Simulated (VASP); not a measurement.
The system is MgO2.

```
CELL_PARAMETERS angstrom
1.60476 0.92651 3.49398
-1.60476 0.92651 3.49398
0.00000 -1.85302 3.49398
ATOMIC_POSITIONS crystal
Mg 0.00000 0.00000 0.00000
O 0.42879 0.42879 0.42879
O 0.57121 0.57121 0.57121
```

Base run:

* Program: VASP 6.6.1
* Functional: LDA
* Potentials or basis: VASP PAW LDA potentials, release 64 (Mg, O)
* Cutoff: 520 eV
* k mesh: 6 × 6 × 6
* Occupations: gaussian, width 0.1 eV
* Spin: no spin polarisation

Its results: band gap on the k mesh 2.16 eV, direct; pressure -10.8 GPa; largest force 0.194 eV/Å.

The run is repeated on the same cell with these changes: potentials or basis from VASP PAW LDA potentials, release 64 (Mg, O) to VASP PAW LDA potentials, release 64 (Mg_sv, O); cutoff from 520 eV to 600 eV; further incar settings from ALGO = Normal; EDIFF = 1e-07; NBANDS = 14 to ALGO = Normal; EDIFF = 1e-06; NBANDS = 18; valence electrons from 14 to 22. What comes out?

Band gap on the k mesh 2.16 eV, direct; pressure -9.7 GPa; largest force 0.264 eV/Å.

Caveats: the cutoff is under 1.25 times the usual one of these potentials, so pressure, stress and relaxed cells hold a basis-set (Pulay) error (some runs).

A k mesh can miss the band edges.

A second look at the settings:

There is a fault in the input of one of the VASP runs behind these results (MgO2, LDA, 6×6×6 mesh, Mg_sv). ENCUT = 600 eV leaves little margin over the default cutoff (ENMAX) of the Mg_sv potential. An incomplete basis shows most in the stress, where it acts as a false pressure (Pulay stress), and so also in a relaxed cell. The usual choice for stresses is about 1.3 times the largest ENMAX.

The run was repeated with this line in the INCAR, all else as before:

```
ENCUT = 650
```

|  | first run | second run |
| --- | --- | --- |
| pressure (GPa) | -9.70 | -9.95 |
| gap on the k mesh (eV) | 2.16 | 2.16 |
| largest force on an atom (eV/Å) | 0.264 | 0.273 |

With the change the pressure falls by 0.25 GPa. As far as this setting goes, the second run's values are the better ones. The other settings and the input cell are as before, and weren't tested.

Both runs used VASP 6.6.1, the later one in a build with local bug fixes that don't change this comparison. The second took 20 s on one core of an Intel Xeon 6975P-C, on a shared host.

The runs were launched with `mpirun -np 1 vasp_std > vasp.out`.
